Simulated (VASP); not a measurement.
# TiAl3: molecular dynamics, part 2 of 3

Aim: follow TiAl3 in time and read averages from the run. The start is a computed cell from the Materials Project.

VASP 6.6.1, plane waves and PAW; the level of theory is named at each step.

So far. Step 2 (Relax the host): The run ended after 3 ionic steps, 0.006 eV below its first step, once forces and stress met EDIFFG = -0.02.

**3. Molecular dynamics**

This step: molecular dynamics on a force field learned on the fly from PBE, most frames from the fitted field; plane waves and PAW (Ti, Al) (VASP 6.6.1).

System of this step: TiAl3. Symmetry: I4/mmm, No. 139, tetragonal system. Conventional cell: a = 3.842 Å, b = 3.842 Å, c = 8.611 Å, α = 90.00°, β = 90.00°, γ = 90.00°. Nearest to Ti lie 12 Al at 2.72 to 2.89 Å. Nearest to Al lie 8 Al at 2.72 to 2.89 Å and 4 Ti at 2.89 Å. Al has 4 Ti at 2.72 Å and 8 Al at 2.89 Å nearest. Farther neighbours are not listed.

Few k-points, a looser threshold and, at fixed cell, a modest cutoff make many steps affordable, at some cost in the accuracy of forces and more in that of pressure. The electronic smearing is set to the highest ionic temperature of the stage, and to no less than 300 K.

The input, INCAR:

```
SYSTEM = TiAl3
PREC = Normal
ENCUT = 320
EDIFF = 1E-04
NELM = 120
ISMEAR = -1
SIGMA = 0.0776
LREAL = Auto
ALGO = VeryFast
GGA = PE
NBANDS = 76
LASPH = .TRUE.
LWAVE = .FALSE.
LCHARG = .FALSE.
KPAR = 4
IBRION = 0
NSW = 1750
POTIM = 2
TEBEG = 900
TEEND = 900
ISYM = 0
ISIF = 3
NELMIN = 4
MAXMIX = 40
NBLOCK = 1
RANDOM_SEED = 781792 0 0
NWRITE = 1
MDALGO = 3
LANGEVIN_GAMMA = 10 10
LANGEVIN_GAMMA_L = 10
PMASS = 100
PSTRESS = 0
ML_LMLFF = .TRUE.
ML_MODE = train
```

The input, POSCAR:

```
TiAl3
1.0
   -3.8421504868      3.8421504868      8.6111679616
    3.8421504868     -3.8421504868      8.6111679616
    3.8421504868      3.8421504868     -8.6111679616
Ti Al
8 24
Direct
    0.0000000000      0.0000000000      0.0000000000
    0.0000000000      0.0000000000      0.5000000000
    0.0000000000      0.5000000000      0.0000000000
    0.0000000000      0.5000000000      0.5000000000
    0.5000000000      0.0000000000      0.0000000000
    0.5000000000      0.0000000000      0.5000000000
    0.5000000000      0.5000000000      0.0000000000
    0.5000000000      0.5000000000      0.5000000000
    0.1250000000      0.3750000000      0.2500000000
    0.1250000000      0.3750000000      0.7500000000
    0.1250000000      0.8750000000      0.2500000000
    0.1250000000      0.8750000000      0.7500000000
    0.6250000000      0.3750000000      0.2500000000
    0.6250000000      0.3750000000      0.7500000000
    0.6250000000      0.8750000000      0.2500000000
    0.6250000000      0.8750000000      0.7500000000
    0.3750000000      0.1250000000      0.2500000000
    0.3750000000      0.1250000000      0.7500000000
    0.3750000000      0.6250000000      0.2500000000
    0.3750000000      0.6250000000      0.7500000000
    0.8750000000      0.1250000000      0.2500000000
    0.8750000000      0.1250000000      0.7500000000
    0.8750000000      0.6250000000      0.2500000000
    0.8750000000      0.6250000000      0.7500000000
    0.2500000000      0.2500000000      0.0000000000
    0.2500000000      0.2500000000      0.5000000000
    0.2500000000      0.7500000000      0.0000000000
    0.2500000000      0.7500000000      0.5000000000
    0.7500000000      0.2500000000      0.0000000000
    0.7500000000      0.2500000000      0.5000000000
    0.7500000000      0.7500000000      0.0000000000
    0.7500000000      0.7500000000      0.5000000000
```

The input, KPOINTS:

```
Automatic mesh
0
Gamma
2 2 2
0 0 0
```

PAW data sets: Ti and Al (PBE family, release 64).

Run with:

```sh
mpirun -np 4 vasp_std
```

What it wrote:

```text
[banner, memory and clock lines left out]
running    4 mpi-ranks, on    1 nodes
 distrk:  each k-point on    1 cores,    4 groups
 distr:  one band on    1 cores,    1 groups

 POSCAR found type information on POSCAR TiAl
 POSCAR found :  2 types and      32 ions
 LDA part: xc-table for (Slater+PW92), standard interpolation
 Machine learning feature enabled
 Passing communicator to machine learning
 Initializing machine learning...
 - Setting up shared memory
 - Starting setup for ML_MODE = train
 - No ML_AB file present, starting from scratch
 - Set file names and create output files
 - Determine present atom types
 - Setting up force field parameters
 - Estimating memory consumption
 - Allocating main work arrays
 - Preparing memory for new training data
 - Preparing spherical harmonics calculator
 Completed machine learning initialization
 POSCAR, INCAR and KPOINTS ok, starting setup
 FFT: planning ... GRIDC
 FFT: planning ... GRID_SOFT
 FFT: planning ... GRID
 WAVECAR not read
 entering main loop
       N       E                     dE             d eps       ncg     rms          rms(c)
RMM:   1     0.321479716025E+03    0.32148E+03   -0.19208E+04   608   0.645E+02
RMM:   2    -0.541482060311E+02   -0.37563E+03   -0.36041E+03   608   0.156E+02
RMM:   3    -0.133370549578E+03   -0.79222E+02   -0.76652E+02   608   0.558E+01
RMM:   4    -0.160307875054E+03   -0.26937E+02   -0.22353E+02   608   0.490E+01
RMM:   5    -0.171100466173E+03   -0.10793E+02   -0.99887E+01   608   0.264E+01
RMM:   6    -0.176358889170E+03   -0.52584E+01   -0.43763E+01   608   0.215E+01
RMM:   7    -0.178527699440E+03   -0.21688E+01   -0.20466E+01   608   0.115E+01
RMM:   8    -0.179603361351E+03   -0.10757E+01   -0.92028E+00   608   0.925E+00
RMM:   9    -0.180400084526E+03   -0.79672E+00   -0.76458E+00  1438   0.493E+00
RMM:  10    -0.180464855774E+03   -0.64771E-01   -0.44915E-01  1369   0.104E+00
RMM:  11    -0.180471611807E+03   -0.67560E-02   -0.48737E-02  1386   0.467E-01
RMM:  12    -0.180472631100E+03   -0.10193E-02   -0.94945E-03  1109   0.150E-01    0.374E+01
RMM:  13    -0.170421550367E+03    0.10051E+02   -0.19631E+02  2083   0.364E+01    0.124E+01
RMM:  14    -0.166163222175E+03    0.42583E+01   -0.66067E+01  2068   0.229E+01    0.127E+01
RMM:  15    -0.164881402282E+03    0.12818E+01   -0.11297E+01  1817   0.969E+00    0.289E+00
RMM:  16    -0.164745067429E+03    0.13633E+00   -0.85606E-01  1443   0.261E+00    0.112E+00
RMM:  17    -0.164723688626E+03    0.21379E-01   -0.12041E-01  1270   0.903E-01    0.387E-01
RMM:  18    -0.164725844709E+03   -0.21561E-02   -0.28768E-02  1276   0.371E-01    0.334E-01
RMM:  19    -0.164724143505E+03    0.17012E-02   -0.58811E-03  1238   0.233E-01    0.215E-01
RMM:  20    -0.164723055982E+03    0.10875E-02   -0.34827E-03  1227   0.162E-01    0.109E-01
RMM:  21    -0.164723022755E+03    0.33227E-04   -0.14894E-03  1056   0.744E-02    0.798E-02
RMM:  22    -0.164722967768E+03    0.54987E-04   -0.72483E-04  1007   0.728E-02
      1 T=   883. E= -.16072735E+03 F= -.16472297E+03 E0= -.16454005E+03  EK= 0.39956E+01 SP= 0.00E+00 SK= 0.00E+00
 bond charge predicted
       N       E                     dE             d eps       ncg     rms          rms(c)
RMM:   1    -0.164683610691E+03    0.39412E-01   -0.19250E+00  1216   0.394E+00    0.621E-01
RMM:   2    -0.164694177575E+03   -0.10567E-01   -0.11393E-01  1216   0.122E+00    0.627E-01
RMM:   3    -0.164688708045E+03    0.54695E-02   -0.30036E-02  1219   0.668E-01    0.232E-01
RMM:   4    -0.164687972265E+03    0.73578E-03   -0.96418E-03  1270   0.328E-01    0.154E-01
RMM:   5    -0.164688004695E+03   -0.32430E-04   -0.37342E-03  1245   0.211E-01    0.140E-01
RMM:   6    -0.164687788469E+03    0.21623E-03   -0.12472E-03  1200   0.136E-01    0.738E-02
RMM:   7    -0.164687794896E+03   -0.64268E-05   -0.49579E-04  1022   0.719E-02
      2 T=   852. E= -.16083303E+03 F= -.16468779E+03 E0= -.16450664E+03  EK= 0.38548E+01 SP= 0.00E+00 SK= 0.00E+00
[... from here on, the cycles between the ionic steps are left out ...]
     30 T=   600. E= -.15962226E+03 F= -.16233690E+03 E0= -.16214580E+03  EK= 0.27146E+01 SP= 0.00E+00 SK= 0.00E+00
     59 T=   650. E= -.15843652E+03 F= -.16137600E+03 E0= -.16137600E+03  EK= 0.29395E+01 SP= 0.00E+00 SK= 0.00E+00
     88 T=   615. E= -.15861734E+03 F= -.16139830E+03 E0= -.16139830E+03  EK= 0.27810E+01 SP= 0.00E+00 SK= 0.00E+00
    117 T=   703. E= -.15775338E+03 F= -.16093230E+03 E0= -.16093230E+03  EK= 0.31789E+01 SP= 0.00E+00 SK= 0.00E+00
    146 T=   966. E= -.15739687E+03 F= -.16176752E+03 E0= -.16176752E+03  EK= 0.43707E+01 SP= 0.00E+00 SK= 0.00E+00
    175 T=   831. E= -.15724939E+03 F= -.16100865E+03 E0= -.16100865E+03  EK= 0.37593E+01 SP= 0.00E+00 SK= 0.00E+00
    204 T=   810. E= -.15717427E+03 F= -.16084054E+03 E0= -.16084054E+03  EK= 0.36663E+01 SP= 0.00E+00 SK= 0.00E+00
    233 T=   910. E= -.15713859E+03 F= -.16125665E+03 E0= -.16125665E+03  EK= 0.41181E+01 SP= 0.00E+00 SK= 0.00E+00
    262 T=   813. E= -.15642780E+03 F= -.16010471E+03 E0= -.16010471E+03  EK= 0.36769E+01 SP= 0.00E+00 SK= 0.00E+00
    291 T=   846. E= -.15622882E+03 F= -.16005572E+03 E0= -.16005572E+03  EK= 0.38269E+01 SP= 0.00E+00 SK= 0.00E+00
    320 T=   701. E= -.15695527E+03 F= -.16012611E+03 E0= -.16012611E+03  EK= 0.31708E+01 SP= 0.00E+00 SK= 0.00E+00
    349 T=   818. E= -.15695560E+03 F= -.16065577E+03 E0= -.16065577E+03  EK= 0.37002E+01 SP= 0.00E+00 SK= 0.00E+00
    378 T=   845. E= -.15663061E+03 F= -.16045279E+03 E0= -.16045279E+03  EK= 0.38222E+01 SP= 0.00E+00 SK= 0.00E+00
    407 T=   833. E= -.15712361E+03 F= -.16089064E+03 E0= -.16089064E+03  EK= 0.37670E+01 SP= 0.00E+00 SK= 0.00E+00
    436 T=   899. E= -.15671271E+03 F= -.16077889E+03 E0= -.16077889E+03  EK= 0.40662E+01 SP= 0.00E+00 SK= 0.00E+00
    465 T=   795. E= -.15653936E+03 F= -.16013730E+03 E0= -.16013730E+03  EK= 0.35979E+01 SP= 0.00E+00 SK= 0.00E+00
    494 T=   959. E= -.15668130E+03 F= -.16101783E+03 E0= -.16101783E+03  EK= 0.43365E+01 SP= 0.00E+00 SK= 0.00E+00
    523 T=   791. E= -.15635530E+03 F= -.15993302E+03 E0= -.15993302E+03  EK= 0.35777E+01 SP= 0.00E+00 SK= 0.00E+00
    552 T=   883. E= -.15702099E+03 F= -.16101426E+03 E0= -.16101426E+03  EK= 0.39933E+01 SP= 0.00E+00 SK= 0.00E+00
    581 T=   851. E= -.15651858E+03 F= -.16036710E+03 E0= -.16036710E+03  EK= 0.38485E+01 SP= 0.00E+00 SK= 0.00E+00
    610 T=  1131. E= -.15617907E+03 F= -.16129643E+03 E0= -.16129643E+03  EK= 0.51174E+01 SP= 0.00E+00 SK= 0.00E+00
    639 T=  1001. E= -.15617012E+03 F= -.16069925E+03 E0= -.16069925E+03  EK= 0.45291E+01 SP= 0.00E+00 SK= 0.00E+00
    668 T=   915. E= -.15684841E+03 F= -.16098880E+03 E0= -.16098880E+03  EK= 0.41404E+01 SP= 0.00E+00 SK= 0.00E+00
    697 T=   900. E= -.15707244E+03 F= -.16114477E+03 E0= -.16114477E+03  EK= 0.40723E+01 SP= 0.00E+00 SK= 0.00E+00
    726 T=   899. E= -.15658966E+03 F= -.16065619E+03 E0= -.16065619E+03  EK= 0.40665E+01 SP= 0.00E+00 SK= 0.00E+00
    755 T=   989. E= -.15635529E+03 F= -.16083116E+03 E0= -.16083116E+03  EK= 0.44759E+01 SP= 0.00E+00 SK= 0.00E+00
    784 T=   959. E= -.15711474E+03 F= -.16145560E+03 E0= -.16145560E+03  EK= 0.43409E+01 SP= 0.00E+00 SK= 0.00E+00
    813 T=  1034. E= -.15645169E+03 F= -.16113116E+03 E0= -.16113116E+03  EK= 0.46795E+01 SP= 0.00E+00 SK= 0.00E+00
    842 T=   933. E= -.15618723E+03 F= -.16040703E+03 E0= -.16040703E+03  EK= 0.42198E+01 SP= 0.00E+00 SK= 0.00E+00
    871 T=   773. E= -.15601589E+03 F= -.15951383E+03 E0= -.15951383E+03  EK= 0.34979E+01 SP= 0.00E+00 SK= 0.00E+00
    900 T=   964. E= -.15649449E+03 F= -.16085527E+03 E0= -.16085527E+03  EK= 0.43608E+01 SP= 0.00E+00 SK= 0.00E+00
    929 T=   819. E= -.15772176E+03 F= -.16142865E+03 E0= -.16142865E+03  EK= 0.37069E+01 SP= 0.00E+00 SK= 0.00E+00
    958 T=   978. E= -.15634261E+03 F= -.16076496E+03 E0= -.16076496E+03  EK= 0.44224E+01 SP= 0.00E+00 SK= 0.00E+00
    987 T=  1023. E= -.15588427E+03 F= -.16051141E+03 E0= -.16051141E+03  EK= 0.46271E+01 SP= 0.00E+00 SK= 0.00E+00
   1016 T=  1248. E= -.15534366E+03 F= -.16099197E+03 E0= -.16099197E+03  EK= 0.56483E+01 SP= 0.00E+00 SK= 0.00E+00
   1045 T=   921. E= -.15595669E+03 F= -.16012163E+03 E0= -.16012163E+03  EK= 0.41649E+01 SP= 0.00E+00 SK= 0.00E+00
   1074 T=   865. E= -.15563455E+03 F= -.15954659E+03 E0= -.15954659E+03  EK= 0.39120E+01 SP= 0.00E+00 SK= 0.00E+00
   1103 T=  1051. E= -.15582236E+03 F= -.16057812E+03 E0= -.16057812E+03  EK= 0.47558E+01 SP= 0.00E+00 SK= 0.00E+00
   1132 T=  1033. E= -.15546651E+03 F= -.16013927E+03 E0= -.16013927E+03  EK= 0.46728E+01 SP= 0.00E+00 SK= 0.00E+00
   1161 T=   948. E= -.15501398E+03 F= -.15930482E+03 E0= -.15930482E+03  EK= 0.42908E+01 SP= 0.00E+00 SK= 0.00E+00
   1190 T=  1067. E= -.15514812E+03 F= -.15997626E+03 E0= -.15997626E+03  EK= 0.48281E+01 SP= 0.00E+00 SK= 0.00E+00
   1219 T=   911. E= -.15524864E+03 F= -.15936818E+03 E0= -.15936818E+03  EK= 0.41195E+01 SP= 0.00E+00 SK= 0.00E+00
   1248 T=   861. E= -.15642994E+03 F= -.16032361E+03 E0= -.16032361E+03  EK= 0.38937E+01 SP= 0.00E+00 SK= 0.00E+00
   1277 T=   826. E= -.15646992E+03 F= -.16020621E+03 E0= -.16020621E+03  EK= 0.37363E+01 SP= 0.00E+00 SK= 0.00E+00
   1306 T=   752. E= -.15562621E+03 F= -.15902978E+03 E0= -.15902978E+03  EK= 0.34036E+01 SP= 0.00E+00 SK= 0.00E+00
   1335 T=   946. E= -.15643049E+03 F= -.16070811E+03 E0= -.16070811E+03  EK= 0.42776E+01 SP= 0.00E+00 SK= 0.00E+00
   1364 T=   933. E= -.15631574E+03 F= -.16053559E+03 E0= -.16053559E+03  EK= 0.42198E+01 SP= 0.00E+00 SK= 0.00E+00
   1393 T=   866. E= -.15663327E+03 F= -.16055285E+03 E0= -.16055285E+03  EK= 0.39196E+01 SP= 0.00E+00 SK= 0.00E+00
   1422 T=   845. E= -.15670381E+03 F= -.16052700E+03 E0= -.16052700E+03  EK= 0.38232E+01 SP= 0.00E+00 SK= 0.00E+00
   1451 T=   966. E= -.15599050E+03 F= -.16035928E+03 E0= -.16035928E+03  EK= 0.43688E+01 SP= 0.00E+00 SK= 0.00E+00
   1480 T=   761. E= -.15774134E+03 F= -.16118558E+03 E0= -.16118558E+03  EK= 0.34442E+01 SP= 0.00E+00 SK= 0.00E+00
   1509 T=   928. E= -.15592182E+03 F= -.16011908E+03 E0= -.15997096E+03  EK= 0.41973E+01 SP= 0.00E+00 SK= 0.00E+00
   1538 T=   885. E= -.15631442E+03 F= -.16031893E+03 E0= -.16031893E+03  EK= 0.40045E+01 SP= 0.00E+00 SK= 0.00E+00
   1567 T=   866. E= -.15685752E+03 F= -.16077465E+03 E0= -.16077465E+03  EK= 0.39171E+01 SP= 0.00E+00 SK= 0.00E+00
   1596 T=   914. E= -.15642222E+03 F= -.16055810E+03 E0= -.16055810E+03  EK= 0.41359E+01 SP= 0.00E+00 SK= 0.00E+00
   1625 T=   982. E= -.15718122E+03 F= -.16162548E+03 E0= -.16162548E+03  EK= 0.44443E+01 SP= 0.00E+00 SK= 0.00E+00
   1654 T=   607. E= -.15745244E+03 F= -.16020055E+03 E0= -.16020055E+03  EK= 0.27481E+01 SP= 0.00E+00 SK= 0.00E+00
   1683 T=  1172. E= -.15627786E+03 F= -.16158053E+03 E0= -.16158053E+03  EK= 0.53027E+01 SP= 0.00E+00 SK= 0.00E+00
   1712 T=  1032. E= -.15625435E+03 F= -.16092461E+03 E0= -.16092461E+03  EK= 0.46703E+01 SP= 0.00E+00 SK= 0.00E+00
   1741 T=   795. E= -.15684479E+03 F= -.16043968E+03 E0= -.16043968E+03  EK= 0.35949E+01 SP= 0.00E+00 SK= 0.00E+00
   1749 T=   872. E= -.15765090E+03 F= -.16159632E+03 E0= -.16159632E+03  EK= 0.39454E+01 SP= 0.00E+00 SK= 0.00E+00
   1750 T=   844. E= -.15787090E+03 F= -.16168750E+03 E0= -.16168750E+03  EK= 0.38166E+01 SP= 0.00E+00 SK= 0.00E+00
```

The job ended after 57 min (4 MPI ranks of Intel Xeon Platinum 8559C (Emerald Rapids), shared host; peak memory 7 GiB).

**A check: the k mesh of a metal's dynamics**

The dynamics of TiAl3 has a 2×2×2 mesh on 32 atoms. A supercell needs fewer k points than a small cell, but a metal's forces depend on its Fermi surface, which so few points may not resolve. VASP doesn't warn of that. Single points on the positions of the run's POSCAR and of its CONTCAR, with a tighter EDIFF, measure it:

| k mesh | r.m.s. force error at CONTCAR (meV/Å) | energy at CONTCAR less that at POSCAR (meV/atom) | wall time |
| --- | --- | --- | --- |
| 2×2×2 | 13.5 | 95.0 | 3 min on 4 ranks, 2 runs |
| 3×3×3 | 5.2 | 95.4 | 6.8 min on 4 ranks, 2 runs |
| 4×4×4 | 1.8 | 95.6 | 15 min on 4 ranks, 2 runs |
| 5×5×5 | 0.8 | 95.4 | 16 min on 8 ranks, 2 runs |
| 6×6×6 | reference | 95.2 | 22 min on 8 ranks, 2 runs |

On the first mesh the force components are off by 13 meV/Å (2.2 % of the r.m.s. force), and the energy difference by 0.2 meV/atom. On 4×4×4 those errors are 1.8 meV/Å (0.3 % of the r.m.s. force) and 0.3 meV/atom.

Below, "first run" is the dynamics of TiAl3. The rerun repeats the dynamics from the same start on the 4×4×4 mesh. Changes from the first run's INCAR to the rerun's:

```diff
-KPAR = 4
+KPAR = 32
```

The rerun's KPOINTS:

```
Automatic mesh
0
Gamma
4 4 4
0 0 0
```

KPAR sets how the ranks divide the work, and VASP may round the number of bands up to suit it. The runs side by side (the cell's own deformation is taken out):

| run | k mesh | r.m.s. displacement at the end, less the common drift (Å) | wall time |
| --- | --- | --- | --- |
| first run | 2×2×2 | 0.17 | 57 min on 4 ranks |
| the same again | 2×2×2 | 0.17 | 36 min on 16 ranks |
| rerun | 4×4×4 | 0.17 | 78 min on 32 ranks |

The first run was on 4 MPI ranks of Intel Xeon Platinum 8559C (Emerald Rapids), shared host. The later ones used another build of VASP 6.6.1, on AMD EPYC (Zen 3 and Zen 4) in virtual machines on shared hosts, so their times compare only roughly.

The r.m.s. displacement at the end, less the common drift stays at 0.17 Å. Values from runs this short scatter by chance, so the single points are the cleaner test. By them the first mesh's error is small beside the scatter of so short a run.

(Part 2 of 3 ends here.)

[Lines on the potential files, build, host, timing and source positions are cut from VASP's logs without a mark.]

[Logs are printed without paths, hosts, clocks, repeated set-up lines and the standing remarks that a program may print on its own settings, such as how far it seeks lower states.]

[Hosts, paths, dates, database ids (printed as entryN), source tags and the programs' standing remarks are cut or masked in the printed files.]

[Runs that stopped without an error message from VASP are left out.]
